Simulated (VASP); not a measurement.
# Gap, carriers and strain in PbSe

Wanted: where the band edges of PbSe lie, how heavy the carriers are and how strain moves the gap. The start is a cell from a database of measured crystal structures.

Program: VASP 6.6.1. Level of theory: PBEsol; plane waves and PAW (Pb_d, Se), in the first sound run; inputs show where later runs differ. Results are calculated unless marked as measured.

The experiments to compare with:

For PbSe, cubic rock salt (undoped, melt-grown polycrystalline PbSe, 300 K), “Multiple valence bands convergence and strong phonon scattering lead to high thermoelectric performance in p-type PbSe” (2022, pmc:9296461) gives, by infrared diffuse reflectance: band gap (optical gap from Kubelka-Munk analysis) about 0.24 eV [optical gap from Kubelka-Munk diffuse reflectance of a polycrystalline sample …].

This is a report of a sequence of runs, with most program output left out.

## (1) The structure

Symmetry: Fm-3m, No. 225, cubic system. The conventional cell has a = 6.121 Å, b = 6.121 Å, c = 6.121 Å, α = 90.00°, β = 90.00°, γ = 90.00°. Nearest to Pb lie 6 Se at 3.06 Å. Nearest to Se lie 6 Pb at 3.06 Å. Farther neighbours and most contacts between anions are not listed.

## (2) Relaxation of the atoms

The cell is kept as given; the atoms are relaxed first, so that no residual force shifts the band edges.

Contents of INCAR:

```
SYSTEM = PbSe
PREC = Accurate
ENCUT = 400
EDIFF = 1E-06
NELM = 100
ISMEAR = 0
SIGMA = 0.02
LREAL = .FALSE.
ALGO = Normal
GGA = PS
NBANDS = 16
LORBIT = 11
LWAVE = .FALSE.
LCHARG = .FALSE.
KPAR = 4
IBRION = 2
NSW = 40
ISIF = 2
EDIFFG = -0.005
```

Contents of POSCAR:

```
PbSe
1.0
    0.0000000000      3.0606500000      3.0606500000
    3.0606500000      0.0000000000      3.0606500000
    3.0606500000      3.0606500000      0.0000000000
Pb Se
1 1
Direct
    0.0000000000      0.0000000000      0.0000000000
    0.5000000000      0.5000000000      0.5000000000
```

Contents of KPOINTS:

```
Automatic mesh
0
Gamma
8 8 8
0 0 0
```

Potentials, in the order of the species: Pb_d and Se (PBE family, release 64).

Run with:

```console
> mpirun -np 4 vasp_std
```

Wall time 6.4 s (4 MPI ranks of AMD EPYC 7R43, shared host); peak memory 0.52 GiB.

The gap is read at the computed k points alone, so it is an upper bound if they miss the band edges. The PAW data sets were made with PBE, which is usual practice but a small mismatch for other functionals. The run keeps the 48 symmetry operations of its start, so it cannot find a distortion of lower symmetry.

The forces vanish from the start, and no atom moves.

This step gave:

- SCF cycles: 12
- electrons: 20
- bands: 16
- irreducible k-points: 29
- symmetry operations: 48
- free energy (TOTEN): -8.916 eV
- Fermi energy: 5.002 eV
- pressure: -0.5104 GPa
- metallic: no
- valence top at k: 0.5, 0, 0
- conduction bottom at k: 0.5, 0, 0
- least direct gap at k: 0.5, 0, 0
- gap on the k-mesh: 0.2027 eV
- least direct gap on the k-mesh: 0.2027 eV

## (3) Bands on a dense mesh

A dense even mesh and a path are solved together, since either alone can miss a band edge.

INCAR: that of step 2 with these lines changed.

```diff
@@ -10,3 +10,3 @@
 GGA = PS
-NBANDS = 16
+NBANDS = 22
 LORBIT = 11
@@ -15,5 +15,2 @@
 KPAR = 4
-IBRION = 2
-NSW = 40
 ISIF = 2
-EDIFFG = -0.005
```

POSCAR is that of step 2.

Contents of KPOINTS:

```
Automatic mesh
0
Gamma
12 12 12
0 0 0
```

Contents of KPOINTS_OPT:

```
Line mode
24
Line-mode
Reciprocal
  0.00000000   0.00000000   0.00000000 GAMMA
  0.50000000   0.00000000   0.50000000 X

  0.50000000   0.00000000   0.50000000 X
  0.50000000   0.25000000   0.75000000 W

  0.50000000   0.25000000   0.75000000 W
  0.37500000   0.37500000   0.75000000 K

  0.37500000   0.37500000   0.75000000 K
  0.00000000   0.00000000   0.00000000 GAMMA

  0.00000000   0.00000000   0.00000000 GAMMA
  0.50000000   0.50000000   0.50000000 L

  0.50000000   0.50000000   0.50000000 L
  0.62500000   0.25000000   0.62500000 U

  0.62500000   0.25000000   0.62500000 U
  0.50000000   0.25000000   0.75000000 W

  0.50000000   0.25000000   0.75000000 W
  0.50000000   0.50000000   0.50000000 L

  0.50000000   0.50000000   0.50000000 L
  0.37500000   0.37500000   0.75000000 K

  0.62500000   0.25000000   0.62500000 U
  0.50000000   0.00000000   0.50000000 X
```

Run with:

```console
> mpirun -np 4 vasp_std
```

The job ended after 45 s (4 MPI ranks; peak memory 0.78 GiB; 2.9 min of CPU time).

Numbers from this step:

* bands: 22
* irreducible k-points: 72
* free energy (TOTEN): -8.915 eV
* Fermi energy: 5.017 eV
* pressure: -0.4969 GPa
* least gap on mesh and path: 0.2023 eV
* least direct gap on mesh and path: 0.2023 eV

Electronic bands along the path, in eV, zero at the valence-band top; v1 is the highest filled band, c1 the lowest empty one:

```
          point     v4     v3     v2     v1    c1    c2    c3    c4
              Γ  -6.33  -1.87  -1.87  -1.87  4.68  4.68  4.68  6.45
0.52 of the way  -7.44  -2.65  -2.65  -1.84  2.54  4.37  4.77  4.77
              X  -7.41  -5.02  -3.25  -3.25  3.58  5.58  5.58  6.01
0.52 of the way  -7.78  -4.80  -3.61  -2.17  3.68  4.06  5.65  6.14
              W  -8.04  -4.26  -4.26  -0.78  1.84  4.89  4.89  7.66
0.48 of the way  -8.05  -4.51  -3.68  -1.36  2.43  4.42  5.25  6.56
              K  -8.07  -4.61  -2.73  -2.42  3.34  3.99  5.40  5.74
0.48 of the way  -7.90  -2.98  -1.36  -0.40  1.11  2.08  4.16  7.17
              Γ  -6.33  -1.87  -1.87  -1.87  4.68  4.68  4.68  6.45
0.48 of the way  -7.51  -1.72  -1.72  -1.10  2.22  2.97  2.97  6.37
              L  -8.83  -1.46  -1.46   0.00  0.20  1.65  1.65  8.41
0.48 of the way  -8.60  -3.11  -1.99  -1.32  1.68  2.51  3.76  7.43
              U  -8.07  -4.61  -2.73  -2.42  3.34  3.99  5.40  5.74
0.48 of the way  -8.06  -4.53  -3.60  -1.45  2.52  4.38  5.27  6.45
              W  -8.04  -4.26  -4.26  -0.78  1.84  4.89  4.89  7.66
0.48 of the way  -8.48  -3.35  -2.99  -0.82  1.37  3.51  4.17  7.50
              L  -8.83  -1.46  -1.46   0.00  0.20  1.65  1.65  8.41
0.52 of the way  -8.56  -3.29  -2.07  -1.44  1.85  2.64  3.98  7.28
              K  -8.07  -4.61  -2.73  -2.42  3.34  3.99  5.40  5.74
      jump to U  -8.07  -4.61  -2.73  -2.42  3.34  3.99  5.40  5.74
0.52 of the way  -7.61  -4.93  -3.12  -3.02  3.75  5.11  5.30  5.85
              X  -7.41  -5.02  -3.25  -3.25  3.58  5.58  5.58  6.01
```

Of the projections kept (Pb, Se), the largest for each band there; the rest of the weight can lie on other orbitals:

```
point       v4       v3       v2       v1       c1       c2       c3       c4
    Γ  Pb 0.68  Se 0.86  Se 0.86  Se 0.86  Pb 0.83  Pb 0.83  Pb 0.83  Se 0.52
    X  Pb 0.93  Se 0.65  Se 0.74  Se 0.74  Pb 0.56  Pb 0.59  Pb 0.59  Se 0.67
    W  Pb 0.95  Se 0.68  Se 0.68  Se 0.82  Pb 0.86  Se 0.71  Se 0.71  Pb 0.74
    K  Pb 0.93  Se 0.66  Se 0.77  Se 0.60  Se 0.56  Pb 0.63  Se 0.68  Pb 0.76
    Γ  Pb 0.68  Se 0.86  Se 0.86  Se 0.86  Pb 0.83  Pb 0.83  Pb 0.83  Se 0.52
    L  Pb 0.89  Se 0.94  Se 0.94  Se 0.61  Pb 0.69  Pb 0.92  Pb 0.92  Se 0.74
```

The path shows a direct gap of 0.20 eV (valence top at L, conduction bottom at L).

## (4) Effective masses

Masses follow from the curvature at each edge; two step lengths test the parabola and the numerical noise.

Contents of INCAR:

```
SYSTEM = PbSe
PREC = Accurate
ENCUT = 400
EDIFF = 1E-08
NELM = 100
ISMEAR = 0
SIGMA = 0.02
LREAL = .FALSE.
ALGO = Normal
GGA = PS
NBANDS = 16
LORBIT = 11
LWAVE = .FALSE.
LCHARG = .FALSE.
KPAR = 4
```

POSCAR is that of step 3.

Contents of KPOINTS:

```
Automatic mesh
0
Gamma
8 8 8
0 0 0
```

Contents of KPOINTS_OPT:

```
points round the band edges
26
Reciprocal
  0.5000000000   0.0000000000   0.0000000000 1
  0.5000000000   0.0000000000   0.0000000000 1
  0.5000000000  -0.0038969406  -0.0038969406 1
  0.5000000000   0.0038969406   0.0038969406 1
  0.4961030594   0.0000000000  -0.0038969406 1
  0.5038969406   0.0000000000   0.0038969406 1
  0.4961030594  -0.0038969406   0.0000000000 1
  0.5038969406   0.0038969406   0.0000000000 1
  0.5000000000  -0.0146135273  -0.0146135273 1
  0.5000000000   0.0146135273   0.0146135273 1
  0.4853864727   0.0000000000  -0.0146135273 1
  0.5146135273   0.0000000000   0.0146135273 1
  0.4853864727  -0.0146135273   0.0000000000 1
  0.5146135273   0.0146135273   0.0000000000 1
  0.5000000000  -0.0038969406  -0.0038969406 1
  0.5000000000   0.0038969406   0.0038969406 1
  0.4961030594   0.0000000000  -0.0038969406 1
  0.5038969406   0.0000000000   0.0038969406 1
  0.4961030594  -0.0038969406   0.0000000000 1
  0.5038969406   0.0038969406   0.0000000000 1
  0.5000000000  -0.0146135273  -0.0146135273 1
  0.5000000000   0.0146135273   0.0146135273 1
  0.4853864727   0.0000000000  -0.0146135273 1
  0.5146135273   0.0000000000   0.0146135273 1
  0.4853864727  -0.0146135273   0.0000000000 1
  0.5146135273   0.0146135273   0.0000000000 1
```

Run with:

```console
> mpirun -np 4 vasp_std
```

Wall time 9.2 s (4 MPI ranks); peak memory 0.54 GiB.

Numbers from this step:

```yaml
scf_cycles: 13
bands: 16
irreducible_k_points: 29
free_energy_toten: -8.916 eV
fermi_energy: 5.002 eV
pressure: -0.5008 GPa
```

Central differences; holes have negative curvature. Effective masses along the Cartesian axes:

```
edge  band from the gap  direction  step (Å⁻¹)  mass (electron masses)
 VBM                 -1          x       0.008                -0.09242
 VBM                 -1          y       0.008                -0.09242
 VBM                 -1          z       0.008                -0.09242
 VBM                 -1          x        0.03                 -0.1051
 VBM                 -1          y        0.03                 -0.1051
 VBM                 -1          z        0.03                 -0.1051
 CBM                  1          x       0.008                 0.09926
 CBM                  1          y       0.008                 0.09926
 CBM                  1          z       0.008                 0.09926
 CBM                  1          x        0.03                  0.1132
 CBM                  1          y        0.03                  0.1132
 CBM                  1          z        0.03                  0.1132
```

The run ends at a pressure of -0.50 GPa.

## (5) Bands with spin-orbit coupling

This step: PBEsol, spin-orbit coupling; plane waves and PAW (Pb_d, Se) (VASP 6.6.1).

Spin-orbit coupling can split and shift the band edges, more so for heavy elements, so the bands are solved again with spinors.

Contents of INCAR:

```
SYSTEM = PbSe
PREC = Accurate
ENCUT = 400
EDIFF = 1E-06
NELM = 100
ISMEAR = 0
SIGMA = 0.02
LREAL = .FALSE.
ALGO = Normal
GGA = PS
LNONCOLLINEAR = .TRUE.
MAGMOM = 0 0 0 0 0 0
NBANDS = 32
GGA_COMPAT = .FALSE.
LASPH = .TRUE.
LSORBIT = .TRUE.
LORBIT = 11
LWAVE = .FALSE.
LCHARG = .FALSE.
KPAR = 4
ISIF = 2
```

POSCAR is that of step 4.

KPOINTS is that of step 4.

Contents of KPOINTS_OPT:

```
Line mode
16
Line-mode
Reciprocal
  0.00000000   0.00000000   0.00000000 GAMMA
  0.50000000   0.00000000   0.50000000 X

  0.50000000   0.00000000   0.50000000 X
  0.50000000   0.25000000   0.75000000 W

  0.50000000   0.25000000   0.75000000 W
  0.37500000   0.37500000   0.75000000 K

  0.37500000   0.37500000   0.75000000 K
  0.00000000   0.00000000   0.00000000 GAMMA

  0.00000000   0.00000000   0.00000000 GAMMA
  0.50000000   0.50000000   0.50000000 L

  0.50000000   0.50000000   0.50000000 L
  0.62500000   0.25000000   0.62500000 U

  0.62500000   0.25000000   0.62500000 U
  0.50000000   0.25000000   0.75000000 W

  0.50000000   0.25000000   0.75000000 W
  0.50000000   0.50000000   0.50000000 L

  0.50000000   0.50000000   0.50000000 L
  0.37500000   0.37500000   0.75000000 K

  0.62500000   0.25000000   0.62500000 U
  0.50000000   0.00000000   0.50000000 X
```

Run with:

```console
> mpirun -np 4 vasp_ncl
```

Run time: 96 s. Hardware: 4 MPI ranks; peak memory 1.1 GiB.

LASPH is switched on together with spin-orbit coupling, so the change from the scalar run holds both. VASP adds spin-orbit coupling inside the spheres on scalar-relativistic partial waves, which describe the 6p1/2 states imperfectly, so such gaps can be off by a tenth of an eV or more.

This step gave:

* bands: 32
* free energy (TOTEN): -9.345 eV
* Fermi energy: 4.814 eV
* pressure: -0.8507 GPa
* least gap on mesh and path: 0.1683 eV
* least direct gap on mesh and path: 0.1683 eV

The spin moment in the PAW sphere vanishes on all atoms.

On-site spin-orbit energy by atom:

```
atom  on-site spin-orbit energy (eV)
 Pb1                          -0.855
 Se2                          -0.049
```

Electronic bands along the path, in eV, zero at the valence-band top; v1 is the highest filled band, c1 the lowest empty one:

```
          point     v4     v3     v2     v1    c1    c2    c3    c4
              Γ  -1.55  -1.55  -1.55  -1.55  3.37  3.37  5.54  5.54
0.53 of the way  -2.34  -2.34  -1.83  -1.83  2.59  2.59  4.49  4.49
              X  -3.35  -3.35  -2.90  -2.90  3.77  3.77  4.84  4.84
0.53 of the way  -3.53  -3.53  -1.98  -1.98  3.49  3.49  4.31  4.31
              W  -4.05  -4.05  -0.65  -0.65  1.85  1.85  4.99  4.99
0.47 of the way  -3.58  -3.58  -1.19  -1.19  2.39  2.39  4.60  4.60
              K  -2.71  -2.71  -2.19  -2.19  3.19  3.19  4.24  4.24
0.47 of the way  -1.25  -1.25  -0.24  -0.24  0.91  0.91  2.37  2.37
              Γ  -1.55  -1.55  -1.55  -1.55  3.37  3.37  5.54  5.54
0.47 of the way  -1.44  -1.44  -0.93  -0.93  1.84  1.84  3.13  3.13
              L  -1.22  -1.22   0.00   0.00  0.17  0.17  1.51  1.51
0.47 of the way  -1.90  -1.90  -1.13  -1.13  1.55  1.55  2.69  2.69
              U  -2.71  -2.71  -2.19  -2.19  3.19  3.19  4.24  4.24
0.47 of the way  -3.47  -3.47  -1.33  -1.33  2.53  2.53  4.54  4.54
              W  -4.05  -4.05  -0.65  -0.65  1.85  1.85  4.99  4.99
0.47 of the way  -2.91  -2.91  -0.68  -0.68  1.39  1.39  3.67  3.67
              L  -1.22  -1.22   0.00   0.00  0.17  0.17  1.51  1.51
0.53 of the way  -2.02  -2.02  -1.30  -1.30  1.79  1.79  2.91  2.91
              K  -2.71  -2.71  -2.19  -2.19  3.19  3.19  4.24  4.24
      jump to U  -2.71  -2.71  -2.19  -2.19  3.19  3.19  4.24  4.24
0.53 of the way  -3.19  -3.19  -2.73  -2.73  3.87  3.87  4.63  4.63
              X  -3.35  -3.35  -2.90  -2.90  3.77  3.77  4.84  4.84
```

Of the projections kept (Pb, Se), the largest for each band there; the rest of the weight can lie on other orbitals:

```
point       v4       v3       v2       v1       c1       c2       c3       c4
    Γ  Se 0.88  Se 0.88  Se 0.88  Se 0.88  Pb 0.78  Pb 0.78  Pb 0.86  Pb 0.86
    X  Se 0.72  Se 0.72  Se 0.76  Se 0.76  Pb 0.56  Pb 0.56  Pb 0.55  Pb 0.55
    W  Se 0.72  Se 0.72  Se 0.82  Se 0.82  Pb 0.83  Pb 0.83  Se 0.68  Se 0.68
    K  Se 0.72  Se 0.72  Se 0.65  Se 0.65  Pb 0.50  Pb 0.50  Pb 0.57  Pb 0.57
    Γ  Se 0.88  Se 0.88  Se 0.88  Se 0.88  Pb 0.78  Pb 0.78  Pb 0.86  Pb 0.86
    L  Se 0.94  Se 0.94  Pb 0.77  Pb 0.77  Se 0.61  Se 0.61  Pb 0.87  Pb 0.87
```

## (6) Effective masses with spin-orbit coupling

The masses are taken again with the coupling, at the edges of the step before.

INCAR: that of step 5 with these lines changed.

```diff
@@ -3,3 +3,3 @@
 ENCUT = 400
-EDIFF = 1E-06
+EDIFF = 1E-08
 NELM = 100
@@ -20,2 +20 @@
 KPAR = 4
-ISIF = 2
```

POSCAR is that of step 5.

KPOINTS is that of step 5.

Contents of KPOINTS_OPT:

```
points round the band edges
26
Reciprocal
  0.5000000000   0.0000000000   0.0000000000 1
  0.5000000000   0.0000000000   0.0000000000 1
  0.5000000000  -0.0038969406  -0.0038969406 1
  0.5000000000   0.0038969406   0.0038969406 1
  0.4961030594   0.0000000000  -0.0038969406 1
  0.5038969406   0.0000000000   0.0038969406 1
  0.4961030594  -0.0038969406   0.0000000000 1
  0.5038969406   0.0038969406   0.0000000000 1
  0.5000000000  -0.0146135273  -0.0146135273 1
  0.5000000000   0.0146135273   0.0146135273 1
  0.4853864727   0.0000000000  -0.0146135273 1
  0.5146135273   0.0000000000   0.0146135273 1
  0.4853864727  -0.0146135273   0.0000000000 1
  0.5146135273   0.0146135273   0.0000000000 1
  0.5000000000  -0.0038969406  -0.0038969406 1
  0.5000000000   0.0038969406   0.0038969406 1
  0.4961030594   0.0000000000  -0.0038969406 1
  0.5038969406   0.0000000000   0.0038969406 1
  0.4961030594  -0.0038969406   0.0000000000 1
  0.5038969406   0.0038969406   0.0000000000 1
  0.5000000000  -0.0146135273  -0.0146135273 1
  0.5000000000   0.0146135273   0.0146135273 1
  0.4853864727   0.0000000000  -0.0146135273 1
  0.5146135273   0.0000000000   0.0146135273 1
  0.4853864727  -0.0146135273   0.0000000000 1
  0.5146135273   0.0146135273   0.0000000000 1
```

Run with:

```console
> mpirun -np 4 vasp_ncl
```

It took 49 s on 4 MPI ranks; peak memory 1.1 GiB.

This step gave:

| Quantity | Value |
| --- | --- |
| SCF cycles | 17 |
| pressure | -0.8492 GPa |

The spin moment in the PAW sphere vanishes on all atoms.

On-site spin-orbit energy by atom:

```
atom  on-site spin-orbit energy (eV)
 Pb1                          -0.855
 Se2                          -0.049
```

Central differences; holes have negative curvature. Effective masses along the Cartesian axes:

```
edge  band from the gap  direction  step (Å⁻¹)  mass (electron masses)
 VBM                 -1          x       0.008                 -0.1891
 VBM                 -2          x       0.008                 -0.1891
 VBM                 -1          y       0.008                 -0.1891
 VBM                 -2          y       0.008                 -0.1891
 VBM                 -1          z       0.008                 -0.1891
 VBM                 -2          z       0.008                 -0.1891
 VBM                 -1          x        0.03                 -0.2023
 VBM                 -2          x        0.03                 -0.2023
 VBM                 -1          y        0.03                 -0.2023
 VBM                 -2          y        0.03                 -0.2023
 VBM                 -1          z        0.03                 -0.2023
 VBM                 -2          z        0.03                 -0.2023
 CBM                  1          x       0.008                  0.1634
 CBM                  2          x       0.008                  0.1634
 CBM                  1          y       0.008                  0.1634
 CBM                  2          y       0.008                  0.1634
 CBM                  1          z       0.008                  0.1634
 CBM                  2          z       0.008                  0.1634
 CBM                  1          x        0.03                  0.1732
 CBM                  2          x        0.03                  0.1732
 CBM                  1          y        0.03                  0.1732
 CBM                  2          y        0.03                  0.1732
 CBM                  1          z        0.03                  0.1732
 CBM                  2          z        0.03                  0.1732
```

## (7) Dielectric tensor, Born charges and zone-centre modes

This step: PBEsol; plane waves and PAW (Pb_d, Se) (VASP 6.6.1).

Perturbation theory gives the screening, the Born charges and the zone-centre modes; it wants a tight threshold.

Contents of INCAR:

```
SYSTEM = PbSe
PREC = Accurate
ENCUT = 400
EDIFF = 1E-08
NELM = 100
ISMEAR = 0
SIGMA = 0.02
LREAL = .FALSE.
ALGO = Normal
GGA = PS
NBANDS = 16
LORBIT = 11
LWAVE = .FALSE.
LCHARG = .FALSE.
KPAR = 4
IBRION = 8
LEPSILON = .TRUE.
```

POSCAR is that of step 6.

Contents of KPOINTS:

```
Automatic mesh
0
Gamma
12 12 12
0 0 0
```

Run with:

```console
> mpirun -np 4 vasp_std
```

Wall time 5 min (4 MPI ranks); peak memory 1.5 GiB; 20 min of CPU time.

Energies printed during the response cycles are not total energies of the cell. With a direct gap this small, the dielectric response converges slowly with the mesh, so tensor and charges are uncertain; a mesh that holds the point of the least gap tends to give too large a tensor.

This step gave:

```yaml
bands: 16
irreducible_k_points: 72
pressure_of_the_cell: -0.4849 GPa
largest_force_of_the_cell: 0 eV/Å
fermi_energy: 5.032 eV
gap_on_the_k_mesh: 0.2022 eV
least_direct_gap_on_the_k_mesh: 0.2022 eV
```

Electronic dielectric tensor with local fields:

```
32.62  0.00  0.00
 0.00 32.62  0.00
 0.00  0.00 32.62
```

Ionic part of the static dielectric tensor:

```
133.7   0.0   0.0
  0.0 133.7   0.0
  0.0   0.0 133.7
```

Born effective charge (e), principal values of the symmetric part by kind of site:

```
atom  atoms with these values    low  middle   high   mean
 Pb1                        1   4.39    4.39   4.39   4.39
 Se2                        1  -4.39   -4.39  -4.39  -4.39
```

In full for Pb1:

```
4.39 0.00 0.00
0.00 4.39 0.00
0.00 0.00 4.39
```

Lines of the infrared spectrum (strongest = 100):

```
position (cm⁻¹)  lines merged  squared mode dipole, relative
             46             3                            100
```

Transverse limit, no LO-TO splitting. The modes at Γ (shares of kinetic energy by element, %):

```
mode  frequency (cm⁻¹)  symmetry      IR  Pb %  Se %
   1              -0.8  acoustic  9.3e-5    71    29
   2              -0.8  acoustic  9.3e-5    71    29
   3              -0.8  acoustic  9.3e-5    71    29
   4              46.1       T1u    0.34    29    71
   5              46.1       T1u    0.34    29    71
   6              46.1       T1u    0.34    29    71
```

Displacements in mode 5 (46.1 cm⁻¹), the largest set to 1:
```
Pb1  0.00  0.00 -0.40
Se2  0.00  0.00  1.00
```

## Going back: too coarse a k mesh for the dielectric tensor

The dielectric tensor of the phonon run in step 7 comes from a 12×12×12 mesh. It converges far more slowly with the k mesh than the energy does, because the transitions with the least energy weigh most and often lie in a small part of the zone. VASP doesn't warn of that, so only denser meshes can show it.

The rerun has a denser mesh (without the modes, to save time). Changes to INCAR:

```diff
-KPAR = 4
-IBRION = 8
```

KPOINTS:

```
Automatic mesh
0
Gamma
48 48 48
0 0 0
```

The runs side by side:

| run | k mesh | ε∞ xx | Born charge xx of the first Pb (e) | Born charge xx of the first Se (e) | wall time |
| --- | --- | --- | --- | --- | --- |
| first run | 12×12×12 | 32.620 | 4.392 | -4.392 | 5 min |
| the same again | 12×12×12 | 32.620 | 4.392 | -4.392 | 61 s (on 32 ranks) |
| test | 18×18×18 | 26.241 | 4.745 | -4.745 | 90 s (on 32 ranks) |
| test | 24×24×24 | 24.869 | 4.812 | -4.812 | 3.2 min (on 32 ranks) |
| test | 36×36×36 | 24.306 | 4.834 | -4.834 | 9.8 min (on 32 ranks) |
| rerun | 48×48×48 | 24.229 | 4.836 | -4.836 | 49 min |

The last step of the series changes these results by at most 0.078 in ε∞ and 0.003 e, which is about how well the rerun is converged in this setting. The first run was on 4 MPI ranks of AMD EPYC 7R43 (Zen 3), shared host. The new runs used another build of VASP 6.6.1, and the rerun was on 8 MPI ranks of AMD EPYC (Zen 4) in a virtual machine, shared host.

ε∞ xx goes from 32.620 to 24.229 (-25.7 %), the Born charge xx of the first Pb goes from 4.392 to 4.836 e (+10.1 %) and the Born charge xx of the first Se goes from -4.392 to -4.836 e (+10.1 %). These values supersede the first ones. Other numbers and conclusions above still rest on the first settings, and may be off too.

[end of part 1 of 3]

[Lines on the potential files, build, host, timing and source positions are cut from VASP's logs without a mark.]

[Logs are printed without paths, hosts, clocks, repeated set-up lines and the standing remarks that a program may print on its own settings, such as how far it seeks lower states.]

[Hosts, paths, dates, database ids (printed as entryN), source tags and the programs' standing remarks are cut or masked in the printed files.]

[In band tables of VASP the shares of atoms and orbitals are scaled to a sum of 1 inside the atoms' spheres.]
